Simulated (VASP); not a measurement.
# Lanthanum: La into a neighbouring La vacancy, part 4 of 4

Aim: the barrier for one hop in Lanthanum: La into a neighbouring La vacancy. The start is a cell from a database of measured crystal structures.

VASP 6.6.1; PBE; plane waves and PAW (La).

So far. Step 3 (Relax the start): The run ended after 9 ionic steps, 0.055 eV below its first step, once the forces on the free atoms met EDIFFG = -0.05. Step 4 (Relax the end): The run ended after 8 ionic steps, 0.011 eV below its first step, once the forces on the free atoms met EDIFFG = -0.05.

## Step 5: Nudged elastic band

Images on a straight line between the ends relax across the path, while springs keep them spaced along it.

File INCAR:

```
SYSTEM = La
PREC = Normal
ENCUT = 280
EDIFF = 1E-05
NELM = 120
ISMEAR = 1
SIGMA = 0.15
LREAL = Auto
ALGO = Fast
GGA = PE
NBANDS = 102
LASPH = .TRUE.
LWAVE = .FALSE.
LCHARG = .FALSE.
IMAGES = 3
SPRING = -5
IBRION = 3
POTIM = 0.15
NSW = 60
EDIFFG = -0.05
ISYM = 0
ISIF = 0
SMASS = 1
```

File POSCAR:

```
La
1.0
    7.4914007190      0.0000000000      0.0000000000
   -3.7457003594      6.4877433326      0.0000000000
    0.0000000000      0.0000000000     12.1639394081
La
15
Direct
    0.3241078140      0.6628360906      0.2501460003
    0.8339165912      0.1754607777      0.2502267663
    0.8385614719      0.6657312054      0.2504489606
    0.1664415532      0.3356073127      0.7502185477
    0.1640850650      0.8310194764      0.7502909399
    0.6668637659      0.3328918795      0.7501003757
    0.6677191518      0.8337737030      0.7502309493
    0.9985107623      0.0006574502      0.4954822356
    0.9981932846      0.4987881888      0.4978884734
    0.4978991402      0.9972416237      0.4958275755
    0.5003286972      0.4985819550      0.4947213106
    0.0011632808      0.9996293170      0.0058489089
    0.9987518718      0.4977512491      0.0023129684
    0.5002587328      0.9966933334      0.0036236720
    0.5007609197      0.4983134942      0.0053326971
```

File KPOINTS:

```
Automatic mesh
0
Gamma
3 3 2
0 0 0
```

File 00/POSCAR:

```
La
1.0
    7.4914007190      0.0000000000      0.0000000000
   -3.7457003594      6.4877433326      0.0000000000
    0.0000000000      0.0000000000     12.1639394081
La
15
Direct
    0.3241078140      0.6628360906      0.2501460003
    0.8339165912      0.1754607777      0.2502267663
    0.8385614719      0.6657312054      0.2504489606
    0.1664415532      0.3356073127      0.7502185477
    0.1640850650      0.8310194764      0.7502909399
    0.6668637659      0.3328918795      0.7501003757
    0.6677191518      0.8337737030      0.7502309493
    0.9985107623      0.0006574502      0.4954822356
    0.9981932846      0.4987881888      0.4978884734
    0.4978991402      0.9972416237      0.4958275755
    0.5003286972      0.4985819550      0.4947213106
    0.0011632808      0.9996293170      0.0058489089
    0.9987518718      0.4977512491      0.0023129684
    0.5002587328      0.9966933334      0.0036236720
    0.5007609197      0.4983134942      0.0053326971
```

File 01/POSCAR:

```
La
1.0
    7.4914007190      0.0000000000      0.0000000000
   -3.7457003594      6.4877433326      0.0000000000
    0.0000000000      0.0000000000     12.1639394081
La
15
Direct
    0.3265278002      0.6643236491      0.2499737248
    0.8341516008      0.1734103026      0.2504827926
    0.8378355997      0.6666199445      0.2503631486
    0.1663081046      0.3340890900      0.7498634490
    0.1642371780      0.8314664608      0.7501218929
    0.6666573073      0.3330243658      0.7496718492
    0.6677841428      0.8336440233      0.7497943568
    1.0822549948      0.0421848740      0.4339615433
    0.9991660878      0.4997960407      0.4983546294
    0.4981508221      0.9984038797      0.4967218767
    0.5004568108      0.4989139606      0.4957433650
    0.0008492660      0.9993095586      0.0044073731
    0.9989892241      0.4978531743      0.0015787833
    0.5003153596      0.9976498592      0.0025120984
    0.5007820276      0.4990070420      0.0037951675
```

File 02/POSCAR:

```
La
1.0
    7.4914007190      0.0000000000      0.0000000000
   -3.7457003594      6.4877433326      0.0000000000
    0.0000000000      0.0000000000     12.1639394081
La
15
Direct
    0.3289477864      0.6658112076      0.2498014493
    0.8343866105      0.1713598276      0.2507388189
    0.8371097275      0.6675086836      0.2502773366
    0.1661746561      0.3325708673      0.7495083504
    0.1643892910      0.8319134452      0.7499528458
    0.6664508487      0.3331568522      0.7492433226
    0.6678491339      0.8335143436      0.7493577642
    1.1659992274      0.0837122978      0.3724408510
    1.0001388911      0.5008038926      0.4988207855
    0.4984025040      0.9995661356      0.4976161780
    0.5005849244      0.4992459663      0.4967654193
    0.0005352513      0.9989898001      0.0029658373
    0.9992265764      0.4979550995      0.0008445981
    0.5003719863      0.9986063850      0.0014005249
    0.5008031356      0.4997005897      0.0022576380
```

File 03/POSCAR:

```
La
1.0
    7.4914007190      0.0000000000      0.0000000000
   -3.7457003594      6.4877433326      0.0000000000
    0.0000000000      0.0000000000     12.1639394081
La
15
Direct
    0.3313677725      0.6672987662      0.2496291738
    0.8346216202      0.1693093525      0.2509948451
    0.8363838553      0.6683974227      0.2501915247
    0.1660412075      0.3310526446      0.7491532517
    0.1645414039      0.8323604297      0.7497837988
    0.6662443901      0.3332893385      0.7488147960
    0.6679141250      0.8333846638      0.7489211716
    1.2497434600      0.1252397216      0.3109201587
    1.0011116944      0.5018117444      0.4992869416
    0.4986541858      1.0007283916      0.4985104792
    0.5007130381      0.4995779720      0.4977874736
    0.0002212365      0.9986700416      0.0015243015
    0.9994639286      0.4980570247      0.0001104130
    0.5004286130      0.9995629107      0.0002889513
    0.5008242436      0.5003941375      0.0007201084
```

File 04/POSCAR:

```
La
1.0
    7.4914007190      0.0000000000      0.0000000000
   -3.7457003594      6.4877433326      0.0000000000
    0.0000000000      0.0000000000     12.1639394081
La
15
Direct
    0.3337877587      0.6687863247      0.2494568983
    0.8348566298      0.1672588774      0.2512508714
    0.8356579831      0.6692861618      0.2501057127
    0.1659077590      0.3295344219      0.7487981530
    0.1646935169      0.8328074141      0.7496147518
    0.6660379315      0.3334218248      0.7483862695
    0.6679791160      0.8332549841      0.7484845791
    1.3334876925      0.1667671454      0.2493994664
    1.0020844976      0.5028195963      0.4997530976
    0.4989058677      1.0018906476      0.4994047804
    0.5008411517      0.4999099776      0.4988095280
   -0.0000927782      0.9983502832      0.0000827657
    0.9997012809      0.4981589499     -0.0006237722
    0.5004852398      1.0005194365     -0.0008226223
    0.5008453515      0.5010876852     -0.0008174212
```

The projector-augmented-wave data sets are La (PBE family, release 64).

Run with:

```bash
> mpirun -np 3 vasp_std
```

Log:

```text
[banner, memory and clock lines left out]
running    3 mpi-ranks, on    1 nodes
 each image running on    1 cores
[...]
01/POSCAR found :  1 types and      15 ions
 LDA part: xc-table for (Slater+PW92), standard interpolation
[...]
00/POSCAR found :  1 types and      15 ions
[...]
04/POSCAR found :  1 types and      15 ions
 POSCAR, INCAR and KPOINTS ok, starting setup
[...]
entering main loop
       N       E                     dE             d eps       ncg     rms          rms(c)
DAV:   1     0.210236950582E+04    0.21024E+04   -0.36176E+04  2080   0.128E+03
DAV:   2     0.479437746736E+03   -0.16229E+04   -0.15820E+04  2928   0.438E+02
DAV:   3     0.197844514851E+02   -0.45965E+03   -0.45207E+03  3192   0.282E+02
DAV:   4    -0.538689657199E+02   -0.73653E+02   -0.71335E+02  3960   0.119E+02
[...]
RMM:  18    -0.711617893950E+02   -0.15882E-01   -0.16278E-01  3774   0.490E-01    0.371E-01
RMM:  19    -0.711757080963E+02   -0.13919E-01   -0.14506E-01  3756   0.453E-01    0.273E-01
RMM:  20    -0.711868316499E+02   -0.11124E-01   -0.11112E-01  3718   0.420E-01    0.134E-01
WARNING in EDDRMM: call to ZHEGV failed, returncode =   6  3     66
RMM:  21    -0.711969877772E+02   -0.10156E-01   -0.10030E-01  3724   0.395E-01    0.282E-02
RMM:  22    -0.712046446845E+02   -0.76569E-02   -0.76660E-02  3755   0.324E-01    0.622E-02
RMM:  23    -0.712111864789E+02   -0.65418E-02   -0.66656E-02  3533   0.270E-01    0.106E-02
RMM:  24    -0.712165237789E+02   -0.53373E-02   -0.53460E-02  3471   0.237E-01    0.124E-02
[...]
RMM:  32    -0.712381115577E+02   -0.13534E-02   -0.13771E-02  2017   0.127E-01    0.343E-02
RMM:  33    -0.712393194456E+02   -0.12079E-02   -0.12153E-02  1995   0.112E-01    0.402E-02
RMM:  34    -0.712403136107E+02   -0.99417E-03   -0.10082E-02  1989   0.107E-01    0.516E-02
WARNING in EDDRMM: call to ZHEGV failed, returncode =   8  4     65
RMM:  35    -0.712411692684E+02   -0.85566E-03   -0.88299E-03  1984   0.101E-01    0.772E-02
RMM:  36    -0.712419015447E+02   -0.73228E-03   -0.74089E-03  1979   0.934E-02    0.869E-02
RMM:  37    -0.712425490978E+02   -0.64755E-03   -0.64646E-03  1977   0.874E-02    0.850E-02
RMM:  38    -0.712430903173E+02   -0.54122E-03   -0.54452E-03  1972   0.789E-02    0.856E-02
[...]
RMM:  43    -0.712448773773E+02   -0.26210E-03   -0.26191E-03  1945   0.588E-02    0.916E-02
RMM:  44    -0.712451018950E+02   -0.22452E-03   -0.22390E-03  1949   0.549E-02    0.924E-02
RMM:  45    -0.712453001901E+02   -0.19830E-03   -0.19594E-03  1943   0.598E-02    0.664E-02
WARNING in EDDRMM: call to ZHEGV failed, returncode =   8  4     75
RMM:  46    -0.712454712266E+02   -0.17104E-03   -0.17303E-03  1954   0.593E-02    0.511E-02
RMM:  47    -0.712456148315E+02   -0.14360E-03   -0.14530E-03  1888   0.665E-02    0.526E-02
RMM:  48    -0.712457497365E+02   -0.13490E-03   -0.13282E-03  1891   0.530E-02    0.490E-02
RMM:  49    -0.712458649455E+02   -0.11521E-03   -0.11197E-03  1859   0.604E-02    0.438E-02
RMM:  50    -0.712459597504E+02   -0.94805E-04   -0.95238E-04  1849   0.497E-02    0.450E-02
RMM:  51    -0.712460537962E+02   -0.94046E-04   -0.86400E-04  2102   0.562E-02    0.382E-02
WARNING in EDDRMM: call to ZHEGV failed, returncode =   6  3     82
WARNING in EDDRMM: call to ZHEGV failed, returncode =   6  3     76
RMM:  52    -0.712461245316E+02   -0.70735E-04   -0.71634E-04  1971   0.368E-02    0.413E-02
RMM:  53    -0.712461859562E+02   -0.61425E-04   -0.62215E-04  1792   0.368E-02    0.425E-02
WARNING in EDDRMM: call to ZHEGV failed, returncode =   6  3     74
RMM:  54    -0.712462470386E+02   -0.61082E-04   -0.61833E-04  1762   0.332E-02    0.437E-02
RMM:  55    -0.712462907216E+02   -0.43683E-04   -0.44210E-04  1708   0.325E-02    0.446E-02
RMM:  56    -0.712463371120E+02   -0.46390E-04   -0.43375E-04  1689   0.296E-02    0.421E-02
RMM:  57    -0.712463700460E+02   -0.32934E-04   -0.32852E-04  1636   0.313E-02    0.423E-02
[...]
RMM:  63    -0.712464932388E+02   -0.13921E-04   -0.13469E-04  1490   0.248E-02    0.452E-02
RMM:  64    -0.712465052873E+02   -0.12049E-04   -0.12314E-04  1478   0.217E-02    0.456E-02
RMM:  65    -0.712465150318E+02   -0.97444E-05   -0.98509E-05  1456   0.233E-02
   1 F= -.71246515E+02 E0= -.71248841E+02  d E =-.712465E+02
[... from here on, the cycles between the ionic steps are left out ...]
   2 F= -.71266953E+02 E0= -.71269476E+02  d E =-.204377E-01
   6 F= -.71356544E+02 E0= -.71359108E+02  d E =-.203217E-01
  11 F= -.71433745E+02 E0= -.71435882E+02  d E =-.126375E-01
  16 F= -.71483817E+02 E0= -.71485529E+02  d E =-.856958E-02
  21 F= -.71518638E+02 E0= -.71520111E+02  d E =-.623729E-02
  26 F= -.71544804E+02 E0= -.71546196E+02  d E =-.451903E-02
  31 F= -.71563377E+02 E0= -.71564813E+02  d E =-.322705E-02
  36 F= -.71577222E+02 E0= -.71578770E+02  d E =-.246726E-02
  41 F= -.71587249E+02 E0= -.71588946E+02  d E =-.178684E-02
  46 F= -.71594562E+02 E0= -.71596418E+02  d E =-.122794E-02
  51 F= -.71600224E+02 E0= -.71602263E+02  d E =-.955843E-03
  56 F= -.71604155E+02 E0= -.71606361E+02  d E =-.699854E-03
  59 F= -.71606070E+02 E0= -.71608382E+02  d E =-.611699E-03
  60 F= -.71606643E+02 E0= -.71608989E+02  d E =-.572586E-03
damped:  g(F)=  0.159E-02 g(S)=  0.000E+00 dE (1.order)=-0.327E-02
```

Wall time 2.3 h (3 MPI ranks of AMD EPYC 9R45, shared host); peak memory 0.98 GiB.

Parts of OUTCAR (step 5):

```text
  tangential force (eV/A)        -0.099110
  left and right image   1.069992  1.078603 A

  tangential force (eV/A)        -0.098157
  left and right image   1.072007  1.080601 A

 k-point     1 :       0.0000    0.0000    0.0000
  band No.  band energies     occupation
    ...
     80       6.8788      2.00450
     81       6.8828      2.00502
     82       7.1278      1.90929
     83       7.2092      1.23802
     84       7.2707      0.56418
     85       7.3390      0.06462
     86       7.6830     -0.00017
     87       7.7966     -0.00000
     88       7.8223     -0.00000
     89       7.8655     -0.00000
    ...

 POSITION                                       TOTAL-FORCE (eV/Angst)
 -----------------------------------------------------------------------------------
     -0.10345      4.26501      3.04425        -0.020609     -0.017413     -0.017359
      5.34269      1.10615      2.95738        -0.041647     -0.017989      0.001887
      3.63835      4.11160      2.95612        -0.032342     -0.023982      0.001961
     -0.00528      2.11076      9.01560        -0.000797      0.000731     -0.012214
     -1.92672      5.42801      9.01317        -0.000354      0.001918     -0.014028
      3.75275      2.16438      9.10884         0.006668      0.002761     -0.021601
      1.90490      5.41963      9.12811         0.017458      0.008178      0.006458
      0.45569      0.27087      5.37531        -0.036645     -0.022664      0.094348
      5.74081      3.31561      5.99053         0.026324      0.015475     -0.005068
      0.28859      6.57808      6.10093         0.020963      0.021269      0.002037
      2.10445      3.44031      6.09106         0.028437      0.004799      0.004897
     -3.70328      6.51411      0.13264         0.021235      0.014755      0.041014
      5.62694      3.24167     -0.09518        -0.013931     -0.005388     -0.015122
      0.01325      6.47788     -0.01063         0.015355      0.000916     -0.032259
      1.88877      3.23512      0.00285         0.009884      0.016633     -0.034952
 -----------------------------------------------------------------------------------
    total drift:                                0.006383      0.001286      0.020176

  FREE ENERGIE OF THE ION-ELECTRON SYSTEM (eV)
  ---------------------------------------------------
  free  energy   TOTEN  =       -71.6066429622 eV

  energy  without entropy=      -71.6136818701  energy(sigma->0) =      -71.60898926

  tangential force (eV/A)        -0.096270
  left and right image   1.073981  1.082579 A

[... 5 parts as in an earlier step ...]

[... 10 further parts left out ...]
[key lines of the parts left out:]
E-fermi :   7.2306
```

CONTCAR:

```
La
   1.00000000000000
     7.4914007189999996    0.0000000000000000    0.0000000000000000
    -3.7457003593999998    6.4877433326000000    0.0000000000000000
     0.0000000000000000    0.0000000000000000   12.1639394080999992
  La
    15
Direct
     0.3148879712746422    0.6573948427148847    0.2502683522139491
     0.7984260820077083    0.1704983920002510    0.2431269983399187
     0.8025441350301918    0.6337488424314842    0.2430228449630683
     0.1619678941460412    0.3253453052299401    0.7411742422880161
     0.1611373946101322    0.8366555930127451    0.7409743350060713
     0.6677462252952218    0.3336113196406703    0.7488399806390535
     0.6719608478727014    0.8353647820531424    0.7504238358800961
     0.0817036095389141    0.0417511401874367    0.4419053053482136
     1.0218479053814959    0.5110568887947675    0.4924824257575190
     0.5454844128828042    1.0139236868366985    0.5015588235794884
     0.5460548717333917    0.5302780857126614    0.5007472467378752
     0.0076942974802733    1.0040646132938598    0.0109046358005427
     1.0009506711936995    0.4996605018177435   -0.0078248920681610
     0.5010091729496446    0.9984799568708226   -0.0008736930785716
     0.5014500252307138    0.4986508866950309    0.0002343236036127
```

The band used up its steps before its forces met the threshold, so no barrier is taken from it.

## Step 6: Results

```yaml
result: none
```

The session ends without its result: «nudged elastic band» used up its steps.

## Converging the band

The elastic band in step 5 stopped after 60 ionic steps without meeting its force threshold of 0.05 eV/Å, because NSW = 60 allowed no more. The sign is a missing line: its log doesn't end with «reached required accuracy». So its path isn't yet the one of least energy.

The first run and the new tries:

| run | outcome | wall time |
| --- | --- | --- |
| first run | not converged after 60 ionic steps | 2.3 h |
| more ionic steps | converged after 82 ionic steps | 88 min |

The first run was on 3 MPI ranks of AMD EPYC 9R45 (Zen 5), shared host. The rerun used another build of VASP 6.6.1, on 30 MPI ranks of AMD EPYC (Zen 4) in a virtual machine, shared host. The input that worked differs from the first in these lines:

```diff
-NSW = 60
+NSW = 300
```

VASP rounds the bands to 110 for these ranks. Started by `mpirun -np 30 vasp_std`, it ends with:

```text
RMM:   2    -0.716128356299E+02   -0.84775E-04   -0.86445E-04  2874   0.185E-01    0.155E-02
RMM:   3    -0.716128704875E+02   -0.34858E-04   -0.34480E-04  2793   0.620E-02    0.197E-02
RMM:   4    -0.716128764449E+02   -0.59575E-05   -0.64686E-05  1984   0.392E-02
  82 F= -.71612876E+02 E0= -.71615676E+02  d E =-.171237E-03
damped:  g(F)=  0.451E-03 g(S)=  0.000E+00 dE (1.order)=-0.966E-03
 reached required accuracy - stopping structural energy minimisation
```

The images between the ends now lie at +0.019, +0.104 and +0.025 eV from the start, where the unfinished band had +0.026, +0.128 and +0.042 eV.

[Lines on the potential files, build, host, timing and source positions are cut from VASP's logs without a mark.]

[Logs are printed without paths, hosts, clocks, repeated set-up lines and the standing remarks that a program may print on its own settings, such as how far it seeks lower states.]

[Hosts, paths, dates, database ids (printed as entryN), source tags and the programs' standing remarks are cut or masked in the printed files.]

[Runs that stopped without an error message from VASP are left out.]
